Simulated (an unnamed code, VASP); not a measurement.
**Ba2H6Os in two plane-wave programs**

Wanted: the spread between two codes on one cell, functional and k mesh. The cell is taken from a series of runs on this material, whose earlier steps may have relaxed, scaled, displaced or heated it; both programs get it as it stands.

Calculated with the unnamed code; plane waves, with VASP 6.6.1 beside it; G0W0 gap at LDA.

## (1) The structure

Symmetry: Fm-3m, No. 225, cubic system. Conventional cell: a = 8.092 Å, b = 8.092 Å, c = 8.092 Å, α = 90.00°, β = 90.00°, γ = 90.00°. Nearest to Ba lie 12 H at 2.88 Å. Nearest to H lie 1 Os at 1.73 Å and 4 H at 2.45 Å and 4 Ba at 2.88 Å. Nearest to Os lie 6 H at 1.73 Å. Farther neighbours are not listed.

## (2) the unnamed code: G0W0 gap, LDA

The unnamed code runs on its default PAW (the set named soft_2) files.

Quasiparticle shifts depend on high empty states and on the cores, so they are the hardest test of two PAW sets.

input.yaml reads:

```yaml
crystal:
  lattice:
    - [0.0, 4.04620784, 4.04620784]
    - [4.04620784, 0.0, 4.04620784]
    - [4.04620784, 4.04620784, 0.0]
  atoms:
    - { symbol: Ba, position: [0.75, 0.75, 0.75] }
    - { symbol: Ba, position: [0.25, 0.25, 0.25] }
    - { symbol: H, position: [0.78591709, 0.78591709, 0.21408291] }
    - { symbol: H, position: [0.21408291, 0.78591709, 0.21408291] }
    - { symbol: H, position: [0.78591709, 0.21408291, 0.21408291] }
    - { symbol: H, position: [0.21408291, 0.21408291, 0.78591709] }
    - { symbol: H, position: [0.78591709, 0.21408291, 0.78591709] }
    - { symbol: H, position: [0.21408291, 0.78591709, 0.78591709] }
    - { symbol: Os, position: [0.0, 0.0, 0.0] }
kpoints:
  mp_grid: { grid: [2, 2, 2] }
hamiltonian:
  xc: lda
scf:
  occupations: { method: fixed }
gw:
  n_empty_bands: 87
  ecut_chi: 114.29
  qp_bands: [v2, c2]
  qp_kpoints: [[0.0, 0.0, 0.0], [0.5, 0.5, 0.0]]
  screening: { model: contour_deformation }
```

On the command line:

```console
$ dft run input.yaml --threads 4 --pin off --max-ram 7372MiB --backend cpu --events-out ev --progress --plain --runs-dir out
```

Numbers of over 12 decimals in the logs are rounded to 6 here.

What it wrote:

```text
Engine: dft, x86_64-unknown-linux-gnu
Pseudopotentials: kind: paw
Pseudopotential: Ba, paw, valence charge 10, recommended cutoff 420 eV (normal), Ba.paw
Pseudopotential: H, paw, valence charge 1, recommended cutoff 420 eV (normal), H.paw
Pseudopotential: Os, paw, valence charge 16, recommended cutoff 420 eV (normal), Os.paw
[... 15 lines left out ...]
PAW one-centre angular grid: Ba, 194 points (default); XC on 64 Gauss nodes
PAW one-centre angular grid: H, 110 points (default); XC on 64 Gauss nodes
PAW one-centre angular grid: Os, 590 points (default); XC on 64 Gauss nodes
Initial density: superposition of atomic densities (neutral atoms: chi_scale 0, normalization atom), corrected by the library's trained network
Initial wavefunctions: pseudopotential atomic-orbital guess
Functional: x = slater, c = lda
SCF iter   1: F=—  HF=-22776.523030 eV  |F-HF|=—  |Δ(HF+E_count)|=         —  Δρ=8.80e-3  dr2=7.55e-2  ethr=1.77e-3  ⟨swp⟩=4.3  Hψ=361  notcnv=0  defer=21
preconditioner: auto → Resta (q_TF=auto, 2.253 Å⁻¹)  ε∞=3.8  [insulator: Δε(μ)=1.800 eV  Ē_g=10.607 eV  n_scr=26 (ndim 8)  ℏωp=17.7 eV  f_vac=0.049  ε∞_Penn≈3.8]
SCF iter   2: F=—  HF=-22776.502596 eV  |F-HF|=—  |Δ(HF+E_count)|=   2.04e-2  Δρ=3.94e-3  dr2=2.17e-2  ethr=1.80e-4  ⟨swp⟩=2.0  Hψ=133  notcnv=0  defer=20
SCF iter   3: F=—  HF=-22776.499495 eV  |F-HF|=—  |Δ(HF+E_count)|=   3.10e-3  Δρ=2.55e-3  dr2=1.78e-2  ethr=5.17e-5  ⟨swp⟩=3.0  Hψ=134  notcnv=0  defer=19
SCF iter   4: F=—  HF=-22776.496622 eV  |F-HF|=—  |Δ(HF+E_count)|=   2.87e-3  Δρ=4.15e-4  dr2=4.44e-4  ethr=4.24e-5  ⟨swp⟩=2.0  Hψ=113  notcnv=0  defer=18
SCF iter   5: F=—  HF=-22776.496706 eV  |F-HF|=—  |Δ(HF+E_count)|=   8.42e-5  Δρ=1.78e-4  dr2=1.27e-4  ethr=1.06e-6  ⟨swp⟩=2.0  Hψ=136  notcnv=0  defer=16
SCF iter   6: F=—  HF=-22776.496694 eV  |F-HF|=—  |Δ(HF+E_count)|=   1.16e-5  Δρ=2.61e-5  dr2=1.33e-6  ethr=3.03e-7  ⟨swp⟩=2.0  Hψ=117  notcnv=0  defer=10
SCF iter   7: F=—  HF=-22776.496695 eV  |F-HF|=—  |Δ(HF+E_count)|=   8.99e-7  Δρ=8.61e-6  dr2=2.68e-7  ethr=3.18e-9  ⟨swp⟩=2.0  Hψ=129  notcnv=0  defer=8
SCF iter   8: F=-22776.496695 eV  HF=-22776.496695 eV  |F-HF|=4.35e-9  |Δ(HF+E_count)|=   4.51e-9  Δρ=1.65e-6  dr2=5.86e-9  ethr=2.38e-10  ⟨swp⟩=13.3  Hψ=578  notcnv=0
SCF 1 converged in 8 iterations: F = -22776.496695 eV  dr2 = 5.86e-9
  greatest PAW one-centre occupation: 1.000 electrons in one spin orbital (limit 2), on the Os atom at site 8 (counted from 0), in its partial waves of l = 0
NSCF: frozen V_eff on 3 k-points
G₀W₀ screening: q 1/3
[... further progress lines ...]
NSCF: frozen V_eff on 1 k-points
NSCF: frozen V_eff on 1 k-points
SCF converged after 8 iterations
Free energy (F): -22776.496695 eV
Harris-Foulkes:  -22776.496695 eV  (|F-HF|=4.35e-9)
Internal energy: -22776.496695 eV  (E = F + TS)
E sigma→0 (E₀):  -22776.496695 eV
Fermi energy:    6.967229 eV
--- Per-component energies (eV) ---
  E_band       = -430.931228
  E_kinetic    = 979.687843
  E_local      = -2921.665158  (includes V_loc(G=0)·N_el)
  E_nonlocal   = 132.825782
  E_hartree    = 1150.572346
  E_xc         = -652.941815
  E_vxc        = -626.155638  (∫ρ·V_xc dr)
  E_paw        = -18865.803748  (= ΣΔE_a)
  E_vpaw       = -296.758116  (= ΣTr[D̂ρ^β])
  E_aug_tail   = -0.006580  (compensation charges beyond the density's cutoff)
  E_ewald      = -2600.093131
  E_core_change = 0.927765  (= ΣΔE_core)
  E_smearing   = -0.000000  (= −TS)
  E_closure    = -0.000000  (closes the sum)
  Σ components = -22776.496695   (vs F -22776.496695, Δ=0.00e0)
--- Band table (eV) ---
  k-point 0: bands = [... 17 lower, 4.2672, 6.9672, 6.9672, 6.9672, 9.7322, 9.7984, 9.7984, 13.2624, ... 5 higher]
  k-point 1: bands = [... 17 lower, 5.0267, 6.4717, 6.7559, 6.7559, 10.0919, 10.3388, 10.3388, 10.8181, ... 5 higher]
  k-point 2: bands = [... 17 lower, 5.4202, 6.2488, 6.6809, 6.6809, 8.7708, 9.2218, 10.4067, 10.7162, ... 5 higher]
--- G₀W₀: contour deformation, 6 samples at zero and on the imaginary axis and 1 off it, 8 q-points, 87 empty bands' worth ---
  eigenvalues of the whole cell's RPA ε∞ on this k-mesh (on a slab, of 1 + 4πα/V) = 4.4923, 4.4923, 4.4923; static W/v taken at q = 0 is 0.222601
    ik  band        ε_KS         Σx   Σc(E_QP)       V_xc       Z   E_QP_lin       E_QP  E_QP is
     0    20      6.9672   -24.0928     3.4936   -20.8561  0.7404     7.2230     7.2242  root
     0    21      6.9672   -24.0928     3.4936   -20.8561  0.7404     7.2230     7.2242  root
     0    22      9.7322    -4.7096    -3.7599    -9.5074  0.8102    10.7881    10.7701  root
     0    23      9.7984    -8.8078    -4.0136   -14.2714  0.7889    11.2959    11.2483  root
     2    20      6.6809   -23.0131     3.4277   -19.7987  0.7378     6.8932     6.8942  root
     2    21      6.6809   -23.0131     3.4277   -19.7987  0.7378     6.8932     6.8942  root
     2    22      8.7708    -8.9373    -3.4163   -13.5520  0.7991     9.9928     9.9692  root
     2    23      9.2218    -5.4991    -3.8613   -10.5439  0.8053    10.4306    10.4053  root
```

Wall time 1.9 s (4 threads of Intel Xeon 6975P-C (Granite Rapids), shared host); peak memory 0.59 GiB.

In the SCF lines HF is the Harris–Foulkes energy and dr2 the Hartree energy of the density residual, in eV; the loop may stop once dr2 is under the threshold and the program's other checks hold. Hψ counts applications of the Hamiltonian.

## (3) VASP: G0W0 gap, LDA

The same cell, functional (in two slightly different forms) and mesh now go to VASP, with its own data sets.

Lines of VASP's logs that name or quote its potential files are left out.

The run reads the wave functions of an earlier VASP run, which isn't shown here.

INCAR reads:

```
SYSTEM = Ba2H6Os
PREC = Accurate
ENCUT = 340
ISMEAR = 0
SIGMA = 0.01
LREAL = .FALSE.
GGA = CA
NBANDS = 108
LASPH = .TRUE.
ALGO = EVGW0
NELMGW = 1
ENCUTGW = 114.29
NOMEGA = 64
PRECFOCK = Fast
NBANDSGW = 29
LWAVE = .FALSE.
LCHARG = .FALSE.
```

POSCAR reads:

```
Ba2H6Os
1.0
    0.0000000000      4.0462078400      4.0462078400
    4.0462078400      0.0000000000      4.0462078400
    4.0462078400      4.0462078400      0.0000000000
Ba H Os
2 6 1
Direct
    0.7500000000      0.7500000000      0.7500000000
    0.2500000000      0.2500000000      0.2500000000
    0.7859170900      0.7859170900      0.2140829100
    0.2140829100      0.7859170900      0.2140829100
    0.7859170900      0.2140829100      0.2140829100
    0.2140829100      0.2140829100      0.7859170900
    0.7859170900      0.2140829100      0.7859170900
    0.2140829100      0.7859170900      0.7859170900
    0.0000000000      0.0000000000      0.0000000000
```

KPOINTS reads:

```
Automatic mesh
0
Gamma
2 2 2
0 0 0
```

PAW data sets: Ba_sv_GW, H_GW and Os_sv_GW (LDA family, release 64).

On the command line:

```console
$ export OMP_NUM_THREADS=4
$ mpirun -np 1 vasp_std
```

What it wrote:

```text
[banner, memory and clock lines left out]
running    1 mpi-ranks, on    1 nodes
 distrk:  each k-point on    1 cores,    1 groups
 distr:  one band on    1 cores,    1 groups
 Offloading initialized ...    1 GPUs detected
 POSCAR found type information on POSCAR BaH Os
 POSCAR found :  3 types and       9 ions
|                                                                             |
|           W    W    AA    RRRRR   N    N  II  N    N   GGGG   !!!           |
|           W    W   A  A   R    R  NN   N  II  NN   N  G    G  !!!           |
|           W    W  A    A  R    R  N N  N  II  N N  N  G       !!!           |
|           W WW W  AAAAAA  RRRRR   N  N N  II  N  N N  G  GGG   !            |
|           WW  WW  A    A  R   R   N   NN  II  N   NN  G    G                |
|           W    W  A    A  R    R  N    N  II  N    N   GGGG   !!!           |
|                                                                             |
|     The default for ENCUTGWSOFT is different in this version of VASP.       |
|     please manually set ENCUTGWSOFT =114.29 in the INCAR file.              |
|                                                                             |

 LDA part: xc-table for (Slater(with rela. corr.)+CA(PZ))
 , standard interpolation
 found WAVECAR, reading the header
 POSCAR, INCAR and KPOINTS ok, starting setup
 FFT: planning ... GRIDC
 FFT: planning ... GRID_SOFT
 FFT: planning ... GRID
 reading WAVECAR
 the WAVECAR file was read successfully
 initial charge from wavefunction

 The Fermi energy was updated, please check that it is located mid-gap
 values below the HOMO (VB) or above the LUMO (CB) will cause erroneous energies
 E-fermi :   4.1103

 calculate exact exchange contribution
 the WAVEDER file was read successfully
|                                                                             |
|           W    W    AA    RRRRR   N    N  II  N    N   GGGG   !!!           |
|           W    W   A  A   R    R  NN   N  II  NN   N  G    G  !!!           |
|           W    W  A    A  R    R  N N  N  II  N N  N  G       !!!           |
|           W WW W  AAAAAA  RRRRR   N  N N  II  N  N N  G  GGG   !            |
|           WW  WW  A    A  R   R   N   NN  II  N   NN  G    G                |
|           W    W  A    A  R    R  N    N  II  N    N   GGGG   !!!           |
|                                                                             |
|     Automatic setting of frequency mesh for GW failed. Frequency mesh       |
|     properly not suitable for determining QP energies. Consider             |
|     increasing number of kpoints.                                           |
|                                                                             |

energies w=
    0.000    0.000    0.913    0.000    1.824    0.000    2.732    0.000
    3.633    0.000    4.527    0.000    5.412    0.000    6.287    0.000
    7.152    0.000    8.005    0.000    8.847    0.000    9.677    0.000
[... 10 lines left out ...]
   60.167    0.000   64.295    0.000   69.095    0.000   74.749    0.000
   81.510    0.000   89.741    0.000   99.975    0.000  113.041    0.000
  130.284    0.000  154.061    0.000  188.896    0.000  244.723    0.000
 responsefunction array rank=     368
 LDA part: xc-table for (Slater(with rela. corr.)+CA(PZ))
 , standard interpolation

 allocating  64 responsefunctions rank=   368
 shmem allocating  64 responsefunctions rank=   368
 response function shared by NCSHMEM nodes    1
 Doing            64  frequencies on each core in blocks of            64
NQ=   1    0.0000    0.0000    0.0000,
|.........|.........|.........|.........|.........|.........|.........|.........
 performed         48000 updates of chi_q(r,r)
[... 6 lines left out ...]
|.........|.........|.........|.........|.........|.........|.........|.........
 performed        200000 updates of chi_q(r,r)
 total number of BLAS operations        205.88 Gflops
 resolving degeneracies of screened two electron integrals

 calculate QP shifts <psi_nk| G(iteration)W_0 |psi_nk>: iteration 1
 entering main loop
```

Hardware: 1 × NVIDIA H100 80GB HBM3 (shared with other runs) with 1 MPI rank × 4 threads of AMD EPYC 7R13 (Zen 3), shared host.

From OUTCAR (step 3):

```text
ion  position               nearest neighbor table
   1  0.750  0.750  0.750-
   2  0.250  0.250  0.250-
   3  0.786  0.786  0.214-   9 1.73
   4  0.214  0.786  0.214-   9 1.73
   5  0.786  0.214  0.214-   9 1.73
   6  0.214  0.214  0.786-   9 1.73
   7  0.786  0.214  0.786-   9 1.73
   8  0.214  0.786  0.786-   9 1.73
   9  0.000  0.000  0.000-   3 1.73   4 1.73   5 1.73   6 1.73   7 1.73   8 1.73

  LATTYP: Found a face centered cubic cell.
 ALAT       =     8.0924156800

 Subroutine GETGRP returns: Found 48 space group operations
 (whereof 48 operations were pure point group operations)

The static configuration has the point symmetry O_h .

 Found      3 irreducible k-points:

   k-points           NKPTS =      3   k-points in BZ     NKDIM =      8   number of bands    NBANDS=    108

   dimension x,y,z NGX =    36 NGY =   36 NGZ =   36
   dimension x,y,z NGXF=    72 NGYF=   72 NGZF=   72

   ENCUT  =  340.0 eV  24.99 Ry    5.00 a.u.   8.60  8.60  8.60*2*pi/ulx,y,z

   NELECT =      42.0000    total number of electrons

  energy-cutoff  :      340.00
  volume of cell :      132.49
      direct lattice vectors                 reciprocal lattice vectors
     0.000000000  4.046207840  4.046207840    -0.123572495  0.123572495  0.123572495
     4.046207840  0.000000000  4.046207840     0.123572495 -0.123572495  0.123572495
     4.046207840  4.046207840  0.000000000     0.123572495  0.123572495 -0.123572495

 k-points in reciprocal lattice and weights: Automatic mesh
   0.00000000  0.00000000  0.00000000       0.125
   0.50000000  0.00000000  0.00000000       0.500
   0.50000000  0.50000000  0.00000000       0.375

 E-fermi :   4.1103

 QP shifts <psi_nk| G(iteration)W_0 |psi_nk>: iteration 1
 for sc-GW calculations column KS-energies equals QP-energies in previous step
 and V_xc(KS)=  KS-energies - (<T + V_ion + V_H > + <T+V_H+V_ion>^1  + <V_x>^1)
 k-point   1 :       0.0000    0.0000    0.0000
  band No.  KS-energies  QP-energies   sigma(KS)   V_xc(KS)     V^pw_x(r,r')   Z            occupation Imag(sigma)
    ...
     18       0.5336      -0.2093     -11.9434     -10.9887     -14.6454       0.7780       2.0000       0.3474
     19       3.2091       3.3155     -16.7141     -16.8552     -20.1909       0.7541       2.0000       0.3827
     20       3.2091       3.3155     -16.7141     -16.8552     -20.1909       0.7541       2.0000       0.3827
     21       3.2091       3.3155     -16.7141     -16.8552     -20.1909       0.7541       2.0000       0.3827
     22       5.9966       7.1464      -6.9712      -8.3787      -3.6026       0.8170       0.0000      -0.2758
     23       6.0391       7.6373      -9.8947     -11.8974      -6.4738       0.7980       0.0000      -0.3098
     24       6.0391       7.6373      -9.8947     -11.8974      -6.4738       0.7980       0.0000      -0.3098
     25       9.5063      11.4301      -7.8083     -10.1932      -3.9386       0.8067       0.0000      -0.4099
    ...

 k-point   2 :       0.5000    0.0000    0.0000
  band No.  KS-energies  QP-energies   sigma(KS)   V_xc(KS)     V^pw_x(r,r')   Z            occupation Imag(sigma)
    ...
     18       1.2997       0.6081     -12.4959     -11.6101     -15.1482       0.7808       2.0000       0.3128
     19       2.7145       2.7507     -15.5646     -15.6125     -18.8655       0.7556       2.0000       0.3995
     20       2.9970       3.0737     -16.1635     -16.2649     -19.5318       0.7564       2.0000       0.3850
     21       2.9970       3.0737     -16.1635     -16.2649     -19.5318       0.7564       2.0000       0.3850
     22       6.3401       7.5685      -7.6829      -9.1941      -4.4574       0.8129       0.0000      -0.2804
     23       6.5799       8.1183     -10.2604     -12.1913      -6.9597       0.7968       0.0000      -0.3132
     24       6.5799       8.1183     -10.2604     -12.1913      -6.9597       0.7968       0.0000      -0.3132
     25       7.0606       8.5440      -7.9809      -9.8221      -4.4195       0.8057       0.0000      -0.3252
    ...

 k-point   3 :       0.5000    0.5000    0.0000
  band No.  KS-energies  QP-energies   sigma(KS)   V_xc(KS)     V^pw_x(r,r')   Z            occupation Imag(sigma)
    ...
     18       1.7004       1.0012     -12.8045     -11.9117     -15.4403       0.7832       2.0000       0.2957
     19       2.4928       2.4940     -14.7432     -14.7447     -17.7985       0.7610       2.0000       0.3904
     20       2.9212       2.9905     -16.0966     -16.1885     -19.4919       0.7538       2.0000       0.3929
     21       2.9212       2.9905     -16.0966     -16.1885     -19.4919       0.7538       2.0000       0.3929
     22       5.0115       6.3048      -9.6985     -11.3058      -6.7382       0.8047       0.0000      -0.2568
     23       5.4637       6.7903      -7.7453      -9.3828      -4.3462       0.8101       0.0000      -0.2846
     24       6.6522       8.1506     -10.1941     -12.0722      -7.2958       0.7979       0.0000      -0.2778
     25       6.9593       8.3220      -7.9919      -9.6750      -4.6298       0.8096       0.0000      -0.2996
    ...
```

## (4) Differences

Known differences besides the potentials themselves: the two LDA forms differ slightly; fixed occupations in the unnamed code, narrow Gaussian smearing in VASP; the cutoff is 420 eV in the unnamed code and 340 eV in VASP; VASP's log shows a relativistic correction to its local exchange, the unnamed code's none; the unnamed code integrates over frequency by contour deformation, VASP on a grid of NOMEGA points; the unnamed code's G0W0 levels solve the quasiparticle equation, VASP's are linearised. Total energies have different zeros and are not compared.

The two programs side by side:

```tsv
quantity	unnamed code	VASP	difference
G0W0 gap on the mesh (eV)	2.75	2.99	-0.24
Kohn-Sham gap under it (eV)	1.80	1.80	0.00
```

VASP's log warns that its frequency grid doesn't suit quasiparticle energies on this mesh.

## (5) Outcome

| Item | Value |
| --- | --- |
| difference in G0W0 gap on the mesh (G0W0 gap, LDA) | -0.24 eV |

The difference in G0W0 gap on the mesh is -0.24 eV (G0W0 gap, LDA). Part of the difference in the G0W0 gap can come from VASP's linearised levels. How closely two codes agree says nothing of how well the functional describes the real material.

## Going back to the frequency grid

One thing was left open. The log of VASP's run of step 3 says:

```text
|     Automatic setting of frequency mesh for GW failed. Frequency mesh       |
|     properly not suitable for determining QP energies. Consider             |
|     increasing number of kpoints.                                           |
```

The input set NOMEGA = 64 and nothing else about the grid, which reaches 245 eV with a spacing of 0.82 eV near 10 eV. Its first step, 0.91 eV, is too large beside a starting gap of 1.80 eV. The warning suggests more k points, but the grid itself can be refined on the same mesh. Unless CSHIFT is set, fewer frequencies also mean a wider broadening of the response, and a wide broadening shifts the quasiparticle levels.

The cure is more frequencies, with the end of the grid's dense part (OMEGAMAX) set by hand. CSHIFT is fixed as well, or the broadening would change with every grid. After a fresh ground state and empty bands, the GW step runs with these changes:

```diff
-NOMEGA = 64
+NOMEGA = 384
+MAXMEM = 1400
+OMEGAMAX = 30
+CSHIFT = 0.2
```

MAXMEM only caps each rank's memory. Started by `mpirun -np 6 vasp_std`, it gives these band edges in OUTCAR:

```text
 k-point   1 :       0.0000    0.0000    0.0000
  band No.  KS-energies  QP-energies   sigma(KS)   V_xc(KS)     V^pw_x(r,r')   Z            occupation Imag(sigma)
    ...
     21       3.2091       3.4067     -16.5865     -16.8552     -20.1909       0.7355       2.0000       0.0568
    ...
 k-point   3 :       0.5000    0.5000    0.0000
  band No.  KS-energies  QP-energies   sigma(KS)   V_xc(KS)     V^pw_x(r,r')   Z            occupation Imag(sigma)
    ...
     22       5.0115       6.1842      -9.8111     -11.3058      -6.7382       0.7846       0.0000      -0.0388
```

The series that tests it:

| run | NOMEGA | OMEGAMAX (eV) | CSHIFT (eV) | spacing near 10 eV (eV) | grid warning | gap (eV) |
| --- | --- | --- | --- | --- | --- | --- |
| first run | 64 | default | default | 0.82 | yes | 2.989 |
| the same again | 64 | default | default | 0.82 | yes | 2.989 |
| test | 192 | 30 | 0.4 | 0.30 | no | 2.805 |
| test | 192 | 30 | 0.2 | 0.30 | no | 2.785 |
| rerun | 384 | 30 | 0.2 | 0.15 | no | 2.777 |

Doubling the grid from 192 to 384 points moves the gap by 8 meV, and the warning is gone. Halving the broadening from 0.4 to 0.2 eV moves it by 20 meV. So the frequency integration is now good to about 0.03 eV. The first run was on 1 × NVIDIA H100 80GB HBM3 (shared with other runs) with 1 MPI rank × 4 threads of AMD EPYC 7R13 (Zen 3), shared host. The new runs used another build of VASP 6.6.1, on 6 MPI ranks of AMD EPYC (Zen 3) in a virtual machine, shared host.

The quasiparticle gap on this mesh is 2.78 eV, not 2.99 eV: the first grid put it 0.21 eV (8 %) too high. The GW correction to the starting gap is +0.98 eV in place of +1.19 eV. The smallest direct gap goes from 3.31 to 3.10 eV. Anything else that rests on VASP's first quasiparticle levels still carries the first grid's error. The reruns keep the bands, response cutoff and k mesh of the first, so they say nothing about convergence in those.

Beside the unnamed code, whose run is unchanged:

| quantity (eV) | unnamed code | VASP, first | VASP, rerun | difference, first | difference, rerun |
| --- | --- | --- | --- | --- | --- |
| G0W0 gap | 2.75 | 2.99 | 2.78 | -0.24 | -0.03 |

The two programs' G0W0 gaps were 0.24 eV apart, and now are 0.03 eV apart. Most of the first difference came from VASP's frequency grid.

[Lines on the potential files, build, host, timing and source positions are cut from VASP's logs without a mark.]

[Logs are printed without paths, hosts, clocks, repeated set-up lines and the standing remarks that a program may print on its own settings, such as how far it seeks lower states.]

[Hosts, paths, dates, database ids (printed as entryN), source tags and the programs' standing remarks are cut or masked in the printed files.]
